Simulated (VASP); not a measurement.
# LiTaO3: excitons from the Bethe-Salpeter equation, part 2 of 4

Wanted: the lowest vertical excitons of LiTaO3 and its absorption. The cell has space group R3c. The start is a cell from a database of measured crystal structures.

VASP 6.6.1, plane waves and PAW; the level of theory is named at each step.

So far. Step 2 (Ground state): The cell has a gap of 3.77 eV on mesh and path and a pressure of -9.0 GPa, which holds the misfit of the given cell and coordinates with this functional, and any error of cutoff, mesh and data sets. Spin-orbit coupling is left out, which can shift or reorder these edges. Forces of up to 0.24 eV/Å remain in these settings.

### Step 3. Empty bands

Level of this step: LDA; plane waves and PAW (Li_GW, Ta_sv_GW, O_GW) (VASP).

The next step needs empty bands that the ground-state run didn't converge, so the Hamiltonian is diagonalised exactly for NBANDS bands, in a single step. LOPTICS writes the k-derivatives of the orbitals (WAVEDER), which give the long-wavelength limit of the screening.

Contents of INCAR:

```
SYSTEM = LiTaO3
PREC = Accurate
ENCUT = 440
ISMEAR = 0
SIGMA = 0.01
LREAL = .FALSE.
GGA = CA
NBANDS = 240
LASPH = .TRUE.
ALGO = Exact
NELM = 1
LWAVE = .TRUE.
LCHARG = .FALSE.
LOPTICS = .TRUE.
NEDOS = 1000
CSHIFT = 0.1
```

Contents of POSCAR:

```
LiTaO3
1.0
    2.5770000000      1.4878316437      4.5943333333
   -2.5770000000      1.4878316437      4.5943333333
    0.0000000000     -2.9756632874      4.5943333333
Li Ta O
2 2 6
Direct
    0.2808000000      0.2808000000      0.2808000000
    0.7808000000      0.7808000000      0.7808000000
    0.0009000000      0.0009000000      0.0009000000
    0.5009000000      0.5009000000      0.5009000000
    0.1192700000      0.3637000000      0.7264300000
    0.7264300000      0.1192700000      0.3637000000
    0.3637000000      0.7264300000      0.1192700000
    0.2264300000      0.8637000000      0.6192700000
    0.8637000000      0.6192700000      0.2264300000
    0.6192700000      0.2264300000      0.8637000000
```

Contents of KPOINTS:

```
Automatic mesh
0
Gamma
6 6 6
0 0 0
```

PAW data sets: Li_GW, Ta_sv_GW and O_GW (LDA family, release 64).

The run is started by

```console
> mpirun -np 8 vasp_std
```

Output:

```text
[banner, memory and clock lines left out]
running    8 mpi-ranks, on    1 nodes
 distrk:  each k-point on    8 cores,    1 groups
 distr:  one band on    1 cores,    8 groups

 POSCAR found type information on POSCAR LiTaO
 POSCAR found :  3 types and      10 ions
 [... a notice as in an earlier step ...]

 LDA part: xc-table for (Slater(with rela. corr.)+CA(PZ))
 , standard interpolation
 found WAVECAR, reading the header
  number of bands has changed, file:    42 present:   240
  trying to continue reading WAVECAR, but it might fail
 POSCAR, INCAR and KPOINTS ok, starting setup
 FFT: planning ... GRIDC
 FFT: planning ... GRID_SOFT
 FFT: planning ... GRID
 reading WAVECAR
 random initialization beyond band           42
 the WAVECAR file was read successfully
 initial charge from wavefunction
 entering main loop
       N       E                     dE             d eps       ncg     rms          rms(c)
DIA:   1    -0.969844858135E+02   -0.96984E+02    0.00000E+00     0   0.000E+00
   1 F= -.96984486E+02 E0= -.96984486E+02  d E =-.340142E-14
 writing wavefunctions
 optical routines
 imaginary and real dielectric function
 recalculating local potential from charge density
 direction            1
 direction            2
 direction            3
```

The job ended after 5.5 min (8 MPI ranks of AMD EPYC 7R43, shared host; peak memory 4.2 GiB).

From OUTCAR (step 3):

```text
 Found     32 irreducible k-points:

   k-points           NKPTS =     32   k-points in BZ     NKDIM =     32   number of bands    NBANDS=    240

   NELECT =      64.0000    total number of electrons

 E-fermi :   2.9268

 k-point     1 :       0.0000    0.0000    0.0000
  band No.  band energies     occupation
    ...
     28       2.3855      2.00000
     29       2.3855      2.00000
     30       2.5013      2.00000
     31       2.8562      2.00000
     32       2.8562      2.00000
     33       6.6439      0.00000
     34       6.6439      0.00000
     35       6.9981      0.00000
     36       8.7373      0.00000
     37       8.7373      0.00000
    ...

 k-point     2 :       0.1667    0.0000   -0.0000
  band No.  band energies     occupation
    ...
     28       2.3209      2.00000
     29       2.4944      2.00000
     30       2.5548      2.00000
     31       2.7251      2.00000
     32       2.7954      2.00000
     33       6.7782      0.00000
     34       6.8018      0.00000
     35       7.1488      0.00000
     36       8.7480      0.00000
     37       8.8294      0.00000
    ...

  Total       -5.9498111     -5.9498111     -5.8433090      0.0000000      0.0000000      0.0000000
  in kB      -90.1927849    -90.1927849    -88.5783276      0.0000000      0.0000000      0.0000000
  external PRESSURE =     -89.6546325 kB  Pullay stress =       0.0000000 kB

 POSITION                                       TOTAL-FORCE (eV/Angst)
 -----------------------------------------------------------------------------------
      0.00000      0.00000      3.87027        -0.000000     -0.000000      0.062230
      0.00000      0.00000     10.76177        -0.000000     -0.000000      0.062230
      0.00000      0.00000      0.01240        -0.000000      0.000000     -0.235923
      0.00000      0.00000      6.90390        -0.000000      0.000000     -0.235923
     -0.62990     -1.44303      5.55639         0.043034      0.044699      0.057898
      1.56465      0.17601      5.55639        -0.060228      0.014919      0.057898
     -0.93476      1.26702      5.55639         0.017193     -0.059618      0.057898
     -1.64224     -0.22081      7.85355        -0.017193     -0.059618      0.057898
      0.62990      1.53263      7.85355        -0.043034      0.044699      0.057898
      1.01235     -1.31182      7.85355         0.060228      0.014919      0.057898
 -----------------------------------------------------------------------------------
    total drift:                                0.000000      0.000000      0.000565

  FREE ENERGIE OF THE ION-ELECTRON SYSTEM (eV)
  ---------------------------------------------------
  free  energy   TOTEN  =       -96.9844858135 eV

  energy  without entropy=      -96.9844858135  energy(sigma->0) =      -96.98448581

 plasma frequency squared (from intraband transitions) (eV^2)
  --------------------------------------------------------------------------------------
       0.000       0.000       0.000
       0.000       0.000      -0.000
       0.000      -0.000       0.000

[... 8 parts as in an earlier step ...]

[... 5 further parts left out ...]
```

The gap is read on the k-mesh alone, so it is an upper bound where the band edges lie off the mesh.

Numbers from this step:

```
gap on the k-mesh              : 3.766 eV
least direct gap on the k-mesh : 3.788 eV
```

WAVECAR now holds 240 bands for 64 electrons. Its independent-particle dielectric tensor has xx, yy, zz = 5.4, 5.4, 5.3 on this mesh, which isn't tested for convergence in mesh or bands and lacks local fields.

### Step 4. G0W0

This step: G0W0 on LDA; plane waves and PAW (Li_GW, Ta_sv_GW, O_GW) (VASP 6.6.1).

G0W0 keeps orbitals and screening fixed and shifts each of the lowest NBANDSGW levels once. LWAVE keeps the quasiparticle levels in WAVECAR, and the W files hold the screened interaction for the next step.

Contents of INCAR:

```
SYSTEM = LiTaO3
PREC = Accurate
ENCUT = 440
ISMEAR = 0
SIGMA = 0.01
LREAL = .FALSE.
GGA = CA
NBANDS = 240
LASPH = .TRUE.
ALGO = EVGW0
NELMGW = 1
ENCUTGW = 100
NOMEGA = 48
PRECFOCK = Fast
NBANDSGW = 40
LWAVE = .TRUE.
LCHARG = .FALSE.
```

POSCAR is that of step 3.

KPOINTS is that of step 3.

The run is started by

```console
> mpirun -np 8 vasp_std
```

Output:

```text
[banner, memory and clock lines left out]
running    8 mpi-ranks, on    1 nodes
 distrk:  each k-point on    8 cores,    1 groups
 distr:  one band on    1 cores,    8 groups

 POSCAR found type information on POSCAR LiTaO
 POSCAR found :  3 types and      10 ions
 [... a notice as in an earlier step ...]

|                                                                             |
|           W    W    AA    RRRRR   N    N  II  N    N   GGGG   !!!           |
|           W    W   A  A   R    R  NN   N  II  NN   N  G    G  !!!           |
|           W    W  A    A  R    R  N N  N  II  N N  N  G       !!!           |
|           W WW W  AAAAAA  RRRRR   N  N N  II  N  N N  G  GGG   !            |
|           WW  WW  A    A  R   R   N   NN  II  N   NN  G    G                |
|           W    W  A    A  R    R  N    N  II  N    N   GGGG   !!!           |
|                                                                             |
|     The default for ENCUTGWSOFT is different in this version of VASP.       |
|     please manually set ENCUTGWSOFT =100 in the INCAR file.                 |
|                                                                             |

 LDA part: xc-table for (Slater(with rela. corr.)+CA(PZ))
 , standard interpolation
 found WAVECAR, reading the header
 POSCAR, INCAR and KPOINTS ok, starting setup
 FFT: planning ... GRIDC
 FFT: planning ... GRID_SOFT
 FFT: planning ... GRID
 reading WAVECAR
 the WAVECAR file was read successfully
 initial charge from wavefunction
 available memory per node:     82.66 GB, setting MAXMEM to     84648

 The Fermi energy was updated, please check that it is located mid-gap
 values below the HOMO (VB) or above the LUMO (CB) will cause erroneous energies
 E-fermi :   4.7608

 calculate exact exchange contribution
 the WAVEDER file was read successfully
energies w=
    0.000    0.000    1.585    0.000    3.163    0.000    4.728    0.000
    6.276    0.000    7.802    0.000    9.304    0.000   10.778    0.000
   12.225    0.000   13.646    0.000   15.041    0.000   16.414    0.000
   17.767    0.000   19.104    0.000   20.428    0.000   21.745    0.000
   23.059    0.000   24.375    0.000   25.700    0.000   27.038    0.000
   28.397    0.000   29.784    0.000   31.207    0.000   32.675    0.000
   34.198    0.000   35.787    0.000   37.455    0.000   39.218    0.000
   41.095    0.000   43.106    0.000   45.277    0.000   47.642    0.000
   50.239    0.000   53.118    0.000   56.342    0.000   59.991    0.000
   64.173    0.000   69.031    0.000   74.760    0.000   81.635    0.000
   90.056    0.000  100.625    0.000  114.289    0.000  132.638    0.000
  158.553    0.000  197.844    0.000  264.256    0.000  400.049    0.000
 responsefunction array rank=     256
 LDA part: xc-table for (Slater(with rela. corr.)+CA(PZ))
 , standard interpolation

 min. memory requirement per mpi rank    927.3 MB, per node   7418.4 MB

 allocating   6 responsefunctions rank=   256
 shmem allocating  48 responsefunctions rank=   256
 response function shared by NCSHMEM nodes    1
 Doing            6  frequencies on each core in blocks of           48
NQ=   1    0.0000    0.0000    0.0000,
|.........|.........|.........|.........|.........|.........|.........|.........
 performed       3489000 updates of chi_q(r,r)
[... 24 lines left out ...]
 total number of BLAS operations      18877.97 Gflops
NQ=   8   -0.3333    0.1667    0.0000,
|.........|.........|.........|.........|.........|.........|.........|.........
 performed      46729000 updates of chi_q(r,r)
 total number of BLAS operations      22195.38 Gflops
NQ=   9   -0.1667    0.1667    0.0000,
|.........|.........|.........|.........|.........|.........|.........|.........
 performed      52829000 updates of chi_q(r,r)
 total number of BLAS operations      25006.72 Gflops
NQ=  10    0.3333    0.3333   -0.0000,
|.........|.........|.........|.........|.........|.........|.........|.........
 performed      58699000 updates of chi_q(r,r)
 total number of BLAS operations      27689.39 Gflops
NQ=  11    0.5000    0.3333   -0.0000,
|.........|.........|.........|.........|.........|.........|.........|.........
 performed      65721000 updates of chi_q(r,r)
 total number of BLAS operations      30845.01 Gflops
NQ=  12   -0.3333    0.3333    0.0000,
|.........|.........|.........|.........|.........|.........|.........|.........
 performed      71821000 updates of chi_q(r,r)
 total number of BLAS operations      33798.67 Gflops
NQ=  13    0.5000    0.5000    0.0000,
|.........|.........|.........|.........|.........|.........|.........|.........
 performed      76385000 updates of chi_q(r,r)
 total number of BLAS operations      35798.35 Gflops
NQ=  14    0.1667    0.1667    0.1667,
|.........|.........|.........|.........|.........|.........|.........|.........
 performed      80335000 updates of chi_q(r,r)
 total number of BLAS operations      37773.65 Gflops
NQ=  15    0.3333    0.1667    0.1667,
|.........|.........|.........|.........|.........|.........|.........|.........
 performed      86205000 updates of chi_q(r,r)
 total number of BLAS operations      40478.82 Gflops
NQ=  16    0.5000    0.1667    0.1667,
|.........|.........|.........|.........|.........|.........|.........|.........
 performed      92075000 updates of chi_q(r,r)
 total number of BLAS operations      43252.04 Gflops
NQ=  17   -0.3333    0.1667    0.1667,
|.........|.........|.........|.........|.........|.........|.........|.........
 performed      97945000 updates of chi_q(r,r)
 total number of BLAS operations      46163.90 Gflops
NQ=  18   -0.1667    0.1667    0.1667,
|.........|.........|.........|.........|.........|.........|.........|.........
 performed     103815000 updates of chi_q(r,r)
 total number of BLAS operations      48846.57 Gflops
NQ=  19    0.3333    0.3333    0.1667,
|.........|.........|.........|.........|.........|.........|.........|.........
 performed     109685000 updates of chi_q(r,r)
 total number of BLAS operations      51619.79 Gflops
NQ=  20    0.5000    0.3333    0.1667,
|.........|.........|.........|.........|.........|.........|.........|.........
 performed     116707000 updates of chi_q(r,r)
 total number of BLAS operations      54828.89 Gflops
NQ=  21   -0.3333    0.3333    0.1667,
|.........|.........|.........|.........|.........|.........|.........|.........
 performed     123729000 updates of chi_q(r,r)
 total number of BLAS operations      58064.90 Gflops
NQ=  22   -0.1667    0.3333    0.1667,
|.........|.........|.........|.........|.........|.........|.........|.........
 performed     130751000 updates of chi_q(r,r)
 total number of BLAS operations      61300.91 Gflops
NQ=  23    0.5000    0.5000    0.1667,
|.........|.........|.........|.........|.........|.........|.........|.........
 performed     136621000 updates of chi_q(r,r)
 total number of BLAS operations      63938.88 Gflops
NQ=  24   -0.3333    0.5000    0.1667,
|.........|.........|.........|.........|.........|.........|.........|.........
 performed     143643000 updates of chi_q(r,r)
 total number of BLAS operations      67067.92 Gflops
NQ=  25   -0.1667    0.5000    0.1667,
|.........|.........|.........|.........|.........|.........|.........|.........
 performed     149743000 updates of chi_q(r,r)
 total number of BLAS operations      69879.26 Gflops
NQ=  26   -0.3333   -0.3333    0.1667,
|.........|.........|.........|.........|.........|.........|.........|.........
 performed     155613000 updates of chi_q(r,r)
 total number of BLAS operations      72584.42 Gflops
NQ=  27    0.3333    0.3333    0.3333,
|.........|.........|.........|.........|.........|.........|.........|.........
 performed     159563000 updates of chi_q(r,r)
 total number of BLAS operations      74300.21 Gflops
NQ=  28    0.5000    0.3333    0.3333,
|.........|.........|.........|.........|.........|.........|.........|.........
 performed     165433000 updates of chi_q(r,r)
 total number of BLAS operations      76784.65 Gflops
NQ=  29   -0.3333    0.3333    0.3333,
|.........|.........|.........|.........|.........|.........|.........|.........
 performed     171303000 updates of chi_q(r,r)
 total number of BLAS operations      79400.40 Gflops
NQ=  30    0.5000    0.5000    0.3333,
|.........|.........|.........|.........|.........|.........|.........|.........
 performed     177173000 updates of chi_q(r,r)
 total number of BLAS operations      81906.48 Gflops
NQ=  31   -0.3333    0.5000    0.3333,
|.........|.........|.........|.........|.........|.........|.........|.........
 performed     183273000 updates of chi_q(r,r)
 total number of BLAS operations      84671.16 Gflops
NQ=  32    0.5000    0.5000    0.5000,
|.........|.........|.........|.........|.........|.........|.........|.........
 performed     186762000 updates of chi_q(r,r)
 total number of BLAS operations      86148.04 Gflops
 resolving degeneracies of screened two electron integrals

 calculate QP shifts <psi_nk| G(iteration)W_0 |psi_nk>: iteration 1
 writing wavefunctions
 entering main loop
```

Elapsed: 85 min, on 8 MPI ranks; peak memory 5.7 GiB; 11 h of CPU time.

From OUTCAR (step 4):

```text
 Found     32 irreducible k-points:

   k-points           NKPTS =     32   k-points in BZ     NKDIM =    216   number of bands    NBANDS=    240

   NELECT =      64.0000    total number of electrons

 E-fermi :   4.7608

 QP shifts <psi_nk| G(iteration)W_0 |psi_nk>: iteration 1
 for sc-GW calculations column KS-energies equals QP-energies in previous step
 and V_xc(KS)=  KS-energies - (<T + V_ion + V_H > + <T+V_H+V_ion>^1  + <V_x>^1)
 k-point   1 :       0.0000    0.0000    0.0000
  band No.  KS-energies  QP-energies   sigma(KS)   V_xc(KS)     V^pw_x(r,r')   Z            occupation Imag(sigma)
    ...
     29       2.3855       2.0008     -19.9121     -19.3979     -24.4492       0.7482       2.0000       0.4272
     30       2.5013       2.1555     -20.0789     -19.6217     -24.3596       0.7563       2.0000       0.3856
     31       2.8562       2.5069     -20.1984     -19.7339     -24.6884       0.7520       2.0000       0.3990
     32       2.8562       2.5069     -20.1984     -19.7339     -24.6884       0.7520       2.0000       0.3990
     33       6.6439       8.1292     -13.7828     -15.6418      -9.7542       0.7990       0.0000      -0.2865
     34       6.6439       8.1292     -13.7828     -15.6418      -9.7542       0.7990       0.0000      -0.2865
     35       6.9981       8.4748     -14.1044     -15.9615     -10.1640       0.7952       0.0000      -0.2946
     36       8.7373      10.4486     -15.2417     -17.4300     -10.9252       0.7820       0.0000      -0.3830
    ...

 k-point   2 :       0.1667    0.0000   -0.0000
  band No.  KS-energies  QP-energies   sigma(KS)   V_xc(KS)     V^pw_x(r,r')   Z            occupation Imag(sigma)
    ...
     29       2.4944       2.1105     -20.0772     -19.5659     -24.5603       0.7508       2.0000       0.4096
     30       2.5548       2.1870     -20.0608     -19.5728     -24.4752       0.7535       2.0000       0.3994
     31       2.7251       2.3557     -19.8751     -19.3822     -24.3678       0.7494       2.0000       0.4104
     32       2.7954       2.4398     -20.0592     -19.5859     -24.5444       0.7513       2.0000       0.4045
     33       6.7782       8.2665     -13.8236     -15.6904      -9.8012       0.7972       0.0000      -0.2899
     34       6.8018       8.2903     -13.9791     -15.8479      -9.9764       0.7965       0.0000      -0.2903
     35       7.1488       8.6510     -14.2320     -16.1285     -10.2360       0.7920       0.0000      -0.3023
     36       8.7480      10.4374     -15.2064     -17.3746     -10.8830       0.7792       0.0000      -0.3926
    ...

 k-point   3 :       0.3333    0.0000   -0.0000
  band No.  KS-energies  QP-energies   sigma(KS)   V_xc(KS)     V^pw_x(r,r')   Z            occupation Imag(sigma)
    ...
     29       2.4445       2.0293     -19.7276     -19.1723     -24.2530       0.7478       2.0000       0.4238
     30       2.5402       2.1349     -19.9270     -19.3869     -24.4789       0.7504       2.0000       0.4154
     31       2.6675       2.2873     -19.8748     -19.3672     -24.3800       0.7491       2.0000       0.4131
     32       2.7743       2.4093     -20.0663     -19.5800     -24.5819       0.7504       2.0000       0.4068
     33       7.0781       8.5769     -14.1262     -16.0137     -10.1007       0.7941       0.0000      -0.3001
     34       7.2053       8.7169     -14.0917     -16.0027     -10.0717       0.7910       0.0000      -0.3055
     35       7.6603       9.2071     -14.5334     -16.5034     -10.4527       0.7852       0.0000      -0.3300
     36       8.3868       9.9851     -14.7085     -16.7519     -10.4371       0.7822       0.0000      -0.3730
    ...

[... 8 parts as in an earlier step ...]

[... 5 further parts left out ...]
```

Numbers from this step:

```
quasiparticle gap on the mesh                 : 5.598 eV
smallest direct quasiparticle gap on the mesh : 5.622 eV
gap of the starting orbitals on the mesh      : 3.766 eV
```

GW takes the gap from 3.766 to 5.598 eV. Spin-orbit coupling is left out. The value holds for 240 bands, ENCUTGW = 100 eV and this mesh, and isn't shown to be converged in them.

### Rerun on a finer frequency grid

VASP gave no warning about it, but the frequency grid of the run of step 4 is coarse. With NOMEGA = 48 and the range left to VASP, the grid reaches 400 eV, and near 10 eV its points lie 1.47 eV apart. A coarse grid also brings a wide broadening, because the default CSHIFT goes as OMEGAMAX/NOMEGA, and that shifts the quasiparticle levels.

The rerun takes more frequencies, sets the end of the grid's dense part (OMEGAMAX), and fixes CSHIFT so that grid and broadening can be tested one at a time. After a fresh ground state and empty bands, the GW step runs with these changes:

```diff
-NOMEGA = 48
+NOMEGA = 384
+MAXMEM = 1400
+OMEGAMAX = 30
+CSHIFT = 0.2
```

MAXMEM only caps each rank's memory. All runs of the test:

| run | NOMEGA | OMEGAMAX (eV) | CSHIFT (eV) | spacing near 10 eV (eV) | gap (eV) | wall time |
| --- | --- | --- | --- | --- | --- | --- |
| first run | 48 | default | default | 1.47 | 5.598 | 85 min |
| the same again | 48 | default | default | 1.47 | 5.598 | 29 min |
| test | 192 | 30 | 0.4 | 0.31 | 5.434 | 30 min |
| test | 192 | 30 | 0.2 | 0.31 | 5.426 | 29 min |
| rerun | 384 | 30 | 0.2 | 0.15 | 5.420 | 32 min |

Doubling the grid from 192 to 384 points moves the gap by 6 meV. Halving the broadening from 0.4 to 0.2 eV moves it by 8 meV. That leaves about 0.02 eV of doubt from the frequency integration. The first run was on 8 MPI ranks of AMD EPYC 7R43 (Zen 3), shared host. The new runs used another build of VASP 6.6.1, on 30 MPI ranks of AMD EPYC (Zen 3) in a virtual machine, shared host.

The quasiparticle gap on this mesh is 5.42 eV, not 5.60 eV: the first grid put it 0.18 eV (3 %) too high. The GW correction to the starting gap is +1.65 eV in place of +1.83 eV. The smallest direct gap goes from 5.62 to 5.44 eV. Any other number above that rests on the quasiparticle levels is still that of the coarse grid. Convergence in the bands, the response cutoff and the k mesh is a separate matter, which this test doesn't settle.

(Continued in part 3 of 4.)

[Lines on the potential files, build, host, timing and source positions are cut from VASP's logs without a mark.]

[Logs are printed without paths, hosts, clocks, repeated set-up lines and the standing remarks that a program may print on its own settings, such as how far it seeks lower states.]

[Hosts, paths, dates, database ids (printed as entryN), source tags and the programs' standing remarks are cut or masked in the printed files.]

[Pressures printed for these runs are not shown converged in the cutoff: they can be off by several GPa and have the wrong sign.]

[In band tables of VASP the shares of atoms and orbitals are scaled to a sum of 1 inside the atoms' spheres.]
